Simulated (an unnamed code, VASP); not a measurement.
## Pt (Pt(111) film of 2 layers) in two plane-wave programs

Wanted: the spread between two codes on one cell, functional and k mesh. Of the first pair: The structure shown is the end of the unnamed-code relaxation below.

Method: plane waves, with VASP 6.6.1 beside it; single point at LDA and zone-centre phonons at LDA, in the unnamed code.

### Step 1. Starting point

The cell holds 2 atoms: 2 Pt. Its edges and angles: a = 2.640 Å, b = 2.640 Å, c = 28.326 Å, α = 90.0°, β = 90.0°, γ = 120.0°. It derives from Pt. Vacuum lies along c. The height across the vacuum is the one that the program set for its solve, not the one typed.

### Step 2. The unnamed code: relaxation, LDA

The unnamed code runs on its default PAW (the set named soft_2) files.

This run makes the geometry at which the two programs are then compared.

File input.yaml:

```yaml
crystal:
  lattice:
    - [2.77186, 0.0, 0.0]
    - [-1.38593, 2.4005, 0.0]
    - [0.0, 0.0, 13.26321]
  atoms:
    - { symbol: Pt, position: [0.0, 0.0, 0.41468082] }
    - { symbol: Pt, position: [0.33333333, 0.66666667, 0.58531918] }
  periodic: [true, true, false]
kpoints:
  mp_grid: { grid: [12, 12, 1] }
hamiltonian:
  xc: lda
scf:
  occupations: { method: gaussian, width: 0.1 }
output:
  forces: true
  stress: true
  eigenvalues: true
  write_density: true
  write_potential: true
  elf: true
  volumetric_format: npy
relax:
  adjacent_minimum: "off"
  f_tol: 0.005
  max_steps: 80
  cell: { stress_2d_tol: 0.02 }
```

On the command line:

```bash
dft run input.yaml --threads 4 --pin off --max-ram 16384MiB --backend cpu --events-out ev --progress --plain --runs-dir out
```

Some long numbers in the logs are rounded to 6 decimals here.

The log of the run:

```text
Warning: crystal.periodic: the lattice vector that does not repeat stood 0.000° off the slab's normal, 13.263 Å along it as the deck builds it. The run solves the slab on a vector along the normal, 28.326 Å long, with every atom where it was (on the deck's vector they left 11.00 Å outside them, and the widest stretch free of ions among them is 2.26 Å). A fractional position that the run reports is one of the run's ce [...]
crystal.periodic: the lattice vector that does not repeat stood 0.000° off the slab's normal, 13.263 Å along it as the deck builds it. The run solves the slab on a vector along the normal, 28.326 Å long, with every atom where it was (on the deck's vector they left 11.00 Å outside them, and the widest stretch free of ions among them is 2.26 Å). A fractional position that the run reports is one of the run's cell, which [...]
Engine: dft, aarch64-unknown-linux-gnu
Pseudopotentials: kind: paw
Pseudopotential: Pt, paw, valence charge 18, recommended cutoff 420 eV (normal), Pt.paw
Functional definition: SPW92
  exchange = slater_x
  correlation = pw_c
Crystal: 2 atoms, lattice volume = 188.480 Å³
Basis set: ecut = 420 eV, 3695 PW (Γ)
Bands: 22, of which v1, the nominal top of the filled ones, is band 18 counted from 1 (17 counted from 0)
Symmetry: 12 space group operations
Space group: P-3m1 (ITA 164), of the structure as read, at distance tolerance 5.7e-5 Å
k-points: 19 of 144
Non-local potential: Pt, projectors of the file, l = 0: 3, l = 1: 2, l = 2: 2, l = 3: 1
PAW form: soft (Blöchl's): semilocal exchange-correlation on the pseudo side does not see the compensation charge
PAW frozen core: Pt, regenerated for the run's functional, and the local potential with it (the file was generated under x = pbe(κ = 0.804, μ = 0.219515), c = pbe(β = 0.066725))
PAW one-centre angular grid: Pt, 590 points (default); XC on 64 Gauss nodes
Initial density: superposition of atomic densities (neutral atoms: chi_scale 0, normalization atom), corrected by the library's trained network
Initial wavefunctions: pseudopotential atomic-orbital guess
Functional: x = slater, c = lda
SCF iter   1: F=—  HF=-24488.222297 eV  |F-HF|=—  |Δ(HF+E_count)|=         —  Δρ=2.57e-3  dr2=3.33e-3  ethr=1.77e-3  ⟨swp⟩=12.6  Hψ=3424  notcnv=0
preconditioner: auto → LDOS  [metal: Δε(μ)=0.046 eV  Ē_g=7.193 eV  σ=0.100 eV  W_gap=0.25  n_scr=18 (ndim 8)  ℏωp=12.1 eV  f_vac=0.772  D(μ)=5.44/eV (n_scr^D=20)  β→1.0]
SCF iter   2: F=—  HF=-24488.224758 eV  |F-HF|=—  |Δ(HF+E_count)|=   2.46e-3  Δρ=8.51e-4  dr2=8.44e-4  ethr=9.25e-6  ⟨swp⟩=4.2  Hψ=1398  notcnv=0
SCF iter   3: F=—  HF=-24488.224536 eV  |F-HF|=—  |Δ(HF+E_count)|=   2.22e-4  Δρ=2.51e-4  dr2=3.35e-4  ethr=2.34e-6  ⟨swp⟩=3.9  Hψ=1077  notcnv=0
SCF iter   4: F=—  HF=-24488.224473 eV  |F-HF|=—  |Δ(HF+E_count)|=   6.30e-5  Δρ=9.46e-5  dr2=8.89e-6  ethr=9.30e-7  ⟨swp⟩=2.9  Hψ=755  notcnv=0
SCF iter   5: F=—  HF=-24488.224636 eV  |F-HF|=—  |Δ(HF+E_count)|=   1.63e-4  Δρ=1.49e-5  dr2=8.06e-7  ethr=2.47e-8  ⟨swp⟩=3.8  Hψ=1064  notcnv=0
[...]
SCF 5 converged in 4 iterations: F = -24488.534857 eV  dr2 = 1.53e-8
relax step   5: F+E_penalty+E_count = -24488.53485667 eV  Δ(F+E_penalty+E_count) = -9.625e-5 eV  max|allowed force component| = 3.889e-3 eV/Å  Δτ_max = 0.0006 Å  P = -0.046 N/m  Ω = 170.973 Å³  energy of the carried Pulay correction = +8.512e-4 eV  fix = [c, alpha, beta]  reactions: c -0.000 N/m  (4 SCF iters, dr2 threshold 1.58e-7 eV, accepted)
[...]
relax step   6: F+E_penalty+E_count = -24488.53486040 eV  Δ(F+E_penalty+E_count) = -3.733e-6 eV  max|allowed force component| = 8.805e-5 eV/Å  Δτ_max = 0.0002 Å  P = +0.000 N/m  Ω = 170.943 Å³  energy of the carried Pulay correction = +8.527e-4 eV  fix = [c, alpha, beta]  reactions: c +0.000 N/m  (4 SCF iters, dr2 threshold 3.45e-9 eV, accepted)
[...]
relax step   7: F+E_penalty+E_count = -24488.53376746 eV  Δ(F+E_penalty+E_count) = +1.093e-3 eV  max|allowed force component| = 2.366e-4 eV/Å  Δτ_max = 0.0000 Å  P = +0.011 N/m  Ω = 170.943 Å³  fix = [c, alpha, beta]  reactions: c +0.000 N/m  stress off target by 1.09e-2 N/m on what of the cell is left free  SCF on the basis re-selected at this cell (its energy is not comparable with the rows above)  (7 SCF iters)
basis re-selected at this cell: Δ(F+E_penalty+E_count) = +1.093e-3 eV, ΔP = +0.011 N/m vs the last step (what re-selecting the basis moved, of the pressure what is left beyond the Pulay correction that the steps carried, after the strain that the cell walked since its last selection, with what the two solves' SCF thresholds leave and, on support functions, any second-order correction that the steps lacked; it is no measure of the basis error at this ecutwfc). The dense FFT grid was sized anew with the basis: this SCF ran on 18×18×192 points, the steps before it on 20×20×192, so part of this shift can come from that change (see relax.cell in the input reference). [rest of the remark cut]
WARN: The output density's exchange-correlation potential varies sharply where the density is thin. Do not read a vacuum level from v_tot or v_xc, or from such a field of the output density. On a cell that repeats whose density bears no net charge and no dipole along the vacuum's axis use v_es (v_loc + v_h of the components); under efield.dipole_correction with no amplitude use v_es + v_field, which holds any externa [...]
SCF converged after 7 iterations
Free energy (F): -24488.533767 eV
Harris-Foulkes:  -24488.533767 eV  (|F-HF|=9.09e-11)
Internal energy: -24488.513210 eV  (E = F + TS)
E sigma→0 (E₀):  -24488.523489 eV
Entropy (-TS):   -0.020558 eV (-10.279 meV/atom)
Fermi energy:    -5.923210 eV
--- Per-component energies (eV) ---
  E_band       = -1302.863560
  E_kinetic    = 1277.958324
  E_local      = -112750.103992  (includes V_loc(G=0)·N_el)
  E_nonlocal   = 414.648371
  E_hartree    = 55475.009883
  E_xc         = -519.944753
  E_vxc        = -604.373853  (∫ρ·V_xc dr)
  E_paw        = -18355.968616  (= ΣΔE_a)
  E_vpaw       = -591.012603  (= ΣTr[D̂ρ^β])
  E_aug_tail   = 0.000351  (compensation charges beyond the density's cutoff)
  E_ewald      = 49968.959484
  E_core_change = 0.927739  (= ΣΔE_core)
  E_smearing   = -0.020558  (= −TS)
  E_closure    = -0.000000  (closes the sum)
  Σ components = -24488.533767   (vs F -24488.533767, Δ=0.00e0)
--- Forces (eV/Å), atoms counted from 1 ---
  atom   1  Pt     0.00000000     0.00000000    -0.00023655
  atom   2  Pt     0.00000000    -0.00000000     0.00023655
  max |Σ_I F_I| component: 4.63e-18 eV/Å
--- 2D stress c σ (N/m, compression-positive) ---
        0.010881       0.000000       0.000000
        0.000000       0.010881      -0.000000
        0.000000      -0.000000       0.000000
  P = ½ c Tr σ = 0.0109 N/m
--- Band table (eV; the first three rows and the last of 19) ---
  k-point 0: bands = [... 14 lower, -9.3238, -7.7938, -6.7783, -6.7783, -5.9036, -5.9036, -5.4883, -0.3667]
  k-point 1: bands = [... 14 lower, -9.1045, -8.0557, -6.9639, -6.8782, -6.5297, -5.9091, -4.2958, -0.1878]
  k-point 2: bands = [... 14 lower, -8.6280, -8.4850, -7.7481, -7.1004, -6.1304, -5.9465, -2.8545, 0.3398]
  k-point 18: bands = [... 14 lower, -9.2950, -7.7300, -6.4799, -6.4799, 0.3320, 0.3320, 2.0763, 3.0949]
--- Relaxed structure (6 steps of the walk, 6 accepted, 1 SCFs on fresh bases) ---
  F+E_penalty+E_count = -24488.53376746 eV   max|allowed force component| = 2.366e-4 eV/Å   (the final SCF, on the basis selected at the relaxed cell)
  cell:  # Å, volume = 170.9427 Å³
    - [2.639758, 0.0, 0]
    - [-1.319879, 2.286097, 0]
    - [0, 0, 28.326425]
  atoms:
    - { symbol: Pt, position: [3.2381505022763835e-17, -2.3129646415289146e-17, 0.192781] }
    - { symbol: Pt, position: [0.333333, 0.666667, 0.275446] }
```

Run time: 11 s. Hardware: 4 threads of Arm Neoverse V1, shared host; peak memory 0.47 GiB.

### Step 3. VASP: single point, LDA

The same cell, functional (in two slightly different forms), mesh and smearing now go to VASP, with its own data sets.

Lines of VASP's logs that name or quote its potential files are left out.

File INCAR:

```
SYSTEM = Pt
PREC = Accurate
ENCUT = 400
EDIFF = 1E-06
NELM = 120
ISMEAR = 0
SIGMA = 0.1
LREAL = .FALSE.
ALGO = Normal
GGA = CA
NBANDS = 16
LASPH = .TRUE.
LORBIT = 11
LWAVE = .FALSE.
LCHARG = .FALSE.
ISIF = 2
LDIPOL = .TRUE.
IDIPOL = 3
DIPOL = 0.5 0.5 0.234
LVHAR = .TRUE.
GGA_COMPAT = .FALSE.
NELMDL = -8
KPAR = 2
```

File POSCAR:

```
Pt
1.0
    2.6397576418      0.0000000000      0.0000000000
   -1.3198788209      2.2860971776      0.0000000000
    0.0000000000      0.0000000000     28.3264248055
Pt
2
Direct
    0.0000000000      0.0000000000      0.1927812490
    0.3333333333      0.6666666667      0.2754462132
```

File KPOINTS:

```
Automatic mesh
0
Gamma
12 12 1
0 0 0
```

The projector-augmented-wave data sets are Pt (LDA family, release 64).

On the command line:

```bash
mpirun -np 2 vasp_std
```

The log of the run:

```text
[banner, memory and clock lines left out]
running    2 mpi-ranks, on    1 nodes
 distrk:  each k-point on    1 cores,    2 groups
 distr:  one band on    1 cores,    1 groups

 POSCAR found type information on POSCAR Pt
 POSCAR found :  1 types and       2 ions
 LDA part: xc-table for (Slater(with rela. corr.)+CA(PZ))
 , standard interpolation
 POSCAR, INCAR and KPOINTS ok, starting setup
 FFT: planning ... GRIDC
 FFT: planning ... GRID_SOFT
 FFT: planning ... GRID
 WAVECAR not read
 entering main loop
       N       E                     dE             d eps       ncg     rms          rms(c)
DAV:   1     0.122534389911E+03    0.12253E+03   -0.65162E+03   616   0.771E+02
DAV:   2    -0.908906437379E+01   -0.13162E+03   -0.12245E+03   904   0.171E+02
DAV:   3    -0.143286355848E+02   -0.52396E+01   -0.51590E+01   720   0.426E+01
DAV:   4    -0.143889378727E+02   -0.60302E-01   -0.60032E-01   888   0.488E+00
DAV:   5    -0.143900065882E+02   -0.10687E-02   -0.10687E-02   848   0.561E-01
DAV:   6    -0.143900424242E+02   -0.35836E-04   -0.35836E-04   952   0.871E-02
DAV:   7    -0.143900430834E+02   -0.65917E-06   -0.65890E-06   776   0.678E-03
DAV:   8    -0.143900431355E+02   -0.52047E-07   -0.52127E-07   672   0.152E-03    0.173E+01
DAV:   9    -0.136523947959E+02    0.73765E+00   -0.19163E+00   776   0.104E+01    0.935E+00
DAV:  10    -0.135798828001E+02    0.72512E-01   -0.21630E-01   696   0.328E+00    0.211E+00
DAV:  11    -0.135720899669E+02    0.77928E-02   -0.21991E-02   824   0.101E+00    0.132E-01
DAV:  12    -0.135719347874E+02    0.15518E-03   -0.13164E-03   800   0.251E-01    0.470E-02
DAV:  13    -0.135719477953E+02   -0.13008E-04   -0.60409E-05   840   0.490E-02    0.138E-02
DAV:  14    -0.135719513894E+02   -0.35942E-05   -0.66038E-06   776   0.151E-02    0.459E-03
DAV:  15    -0.135719527404E+02   -0.13510E-05   -0.14084E-06   616   0.725E-03    0.171E-03
DAV:  16    -0.135719547997E+02   -0.20593E-05   -0.87553E-07   576   0.381E-03    0.120E-03
DAV:  17    -0.135719558388E+02   -0.10391E-05   -0.44530E-07   520   0.270E-03    0.855E-04
DAV:  18    -0.135719584437E+02   -0.26048E-05   -0.26361E-07   544   0.156E-03    0.996E-04
DAV:  19    -0.135719594925E+02   -0.10488E-05   -0.37928E-08   584   0.647E-04    0.229E-04
DAV:  20    -0.135719607363E+02   -0.12438E-05   -0.83177E-08   576   0.666E-04    0.641E-05
DAV:  21    -0.135719609497E+02   -0.21340E-06   -0.60787E-09   568   0.249E-04
   1 F= -.13571961E+02 E0= -.13561837E+02  d E =-.202482E-01
```

OUTCAR, selected parts (step 3):

```text
ion  position               nearest neighbor table
   1  0.000  0.000  0.193-   2 2.79   2 2.79   2 2.79
   2  0.333  0.667  0.275-   1 2.79   1 2.79   1 2.79

  LATTYP: Found a hexagonal cell.
 ALAT       =     2.6397576418
 C/A-ratio  =    10.7306914684

 Subroutine GETGRP returns: Found 12 space group operations
 (whereof  6 operations were pure point group operations)

The static configuration has the point symmetry C_3v.
 The point group associated with its full space group is D_3d.

 Found     19 irreducible k-points:

   k-points           NKPTS =     19   k-points in BZ     NKDIM =     19   number of bands    NBANDS=     16

   dimension x,y,z NGX =    18 NGY =   18 NGZ =  192
   dimension x,y,z NGXF=    36 NGYF=   36 NGZF=  384

   ENCUT  =  400.0 eV  29.40 Ry    5.42 a.u.   4.30  4.30 46.19*2*pi/ulx,y,z

   NELECT =      20.0000    total number of electrons

 k-points in reciprocal lattice and weights: Automatic mesh
   0.00000000  0.00000000  0.00000000       0.007
   0.08333333  0.00000000  0.00000000       0.042
   0.16666667  0.00000000  0.00000000       0.042
   0.25000000  0.00000000  0.00000000       0.042
   0.33333333  0.00000000  0.00000000       0.042
   0.41666667  0.00000000  0.00000000       0.042
   0.50000000  0.00000000  0.00000000       0.021
   0.08333333  0.08333333  0.00000000       0.042
   0.16666667  0.08333333  0.00000000       0.083
[...]
0.33333333  0.25000000  0.00000000       0.083
   0.33333333  0.33333333  0.00000000       0.014

 dipolmoment           0.000000      0.000000      0.000001 electrons x Angstroem

 average (electrostatic) potential at core
       1 -76.8529       2 -76.8529

 E-fermi :  -2.9389

 k-point     1 :       0.0000    0.0000    0.0000
  band No.  band energies     occupation
    ...
      8      -4.7903      2.00000
      9      -3.7897      2.00000
     10      -3.7897      2.00000
     11      -2.9161      0.74726
     12      -2.9161      0.74726
     13      -2.4890      0.00000
     14       2.6146      0.00000
     15       2.8548      0.00000
     16       3.2380      0.00000

 k-point     2 :       0.0833    0.0000    0.0000
  band No.  band energies     occupation
    ...
      8      -5.0580      2.00000
      9      -3.9723      2.00000
     10      -3.8900      2.00000
     11      -3.5360      2.00000
     12      -2.9216      0.80666
     13      -1.3000      0.00000
     14       2.7949      0.00000
     15       3.0671      0.00000
     16       3.4505      0.00000

 k-point     3 :       0.1667    0.0000    0.0000
  band No.  band energies     occupation
    ...
      8      -5.5136      2.00000
      9      -4.7564      2.00000
     10      -4.1132      2.00000
     11      -3.1301      1.99315
     12      -2.9589      1.22319
     13       0.1420      0.00000
     14       3.3261      0.00000
     15       3.6949      0.00000
     16       4.0847      0.00000

  Total        0.1564806      0.1564806      0.0317062      0.0000000      0.0000000      0.0000000
  in kB        1.4666297      1.4666297      0.2971695      0.0000000      0.0000000      0.0000000
  external PRESSURE =       1.0768096 kB  Pullay stress =       0.0000000 kB

  energy-cutoff  :      400.00
  volume of cell :      170.94
      direct lattice vectors                 reciprocal lattice vectors
     2.639757642  0.000000000  0.000000000     0.378822656  0.218713362  0.000000000
    -1.319878821  2.286097178  0.000000000     0.000000000  0.437426724  0.000000000
     0.000000000  0.000000000 28.326424806     0.000000000  0.000000000  0.035302726

 POSITION                                       TOTAL-FORCE (eV/Angst)
 -----------------------------------------------------------------------------------
      0.00000      0.00000      5.46080        -0.000000     -0.000000     -0.024521
     -0.00000      1.52406      7.80241         0.000000      0.000000      0.024521
 -----------------------------------------------------------------------------------
    total drift:                               -0.000000     -0.000000      0.000012

  FREE ENERGIE OF THE ION-ELECTRON SYSTEM (eV)
  ---------------------------------------------------
  free  energy   TOTEN  =       -13.5719609497 eV

  energy  without entropy=      -13.5517127716  energy(sigma->0) =      -13.56183686

 vacuum level on the upper side and lower side of the slab         2.992         2.992

 total charge
# of ion       s       p       d       tot
------------------------------------------
    1        0.679   0.572   8.077   9.328
    2        0.679   0.572   8.077   9.328
--------------------------------------------------
tot          1.359   1.143  16.153  18.655

[... 3 further parts left out ...]
```

The run ends at a pressure of 0.11 GPa, with forces up to 0.025 eV/Å.

### Step 4. Side by side

Known differences besides the potentials themselves: the two LDA forms differ slightly; the unnamed code cuts the interaction across the vacuum, VASP repeats the sheet with a dipole correction; the data sets hold 36 valence electrons in the unnamed code (on its default PAW (the set named soft_2) files) and 20 in VASP; the cutoff is 420 eV in the unnamed code and 400 eV in VASP; VASP's log shows a relativistic correction to its local exchange, the unnamed code's none. Total energies have different zeros and are not compared.

At this near-relaxed geometry the largest component of a force difference is 24 meV/Å. With vacuum in the cell, a pressure given here is an average over mostly empty space and none of the material.

[end of part 1 of 2]

[Lines on the potential files, build, host, timing and source positions are cut from VASP's logs without a mark.]

[Logs are printed without paths, hosts, clocks, repeated set-up lines and the standing remarks that a program may print on its own settings, such as how far it seeks lower states.]

[Hosts, paths, dates, database ids (printed as entryN), source tags and the programs' standing remarks are cut or masked in the printed files.]
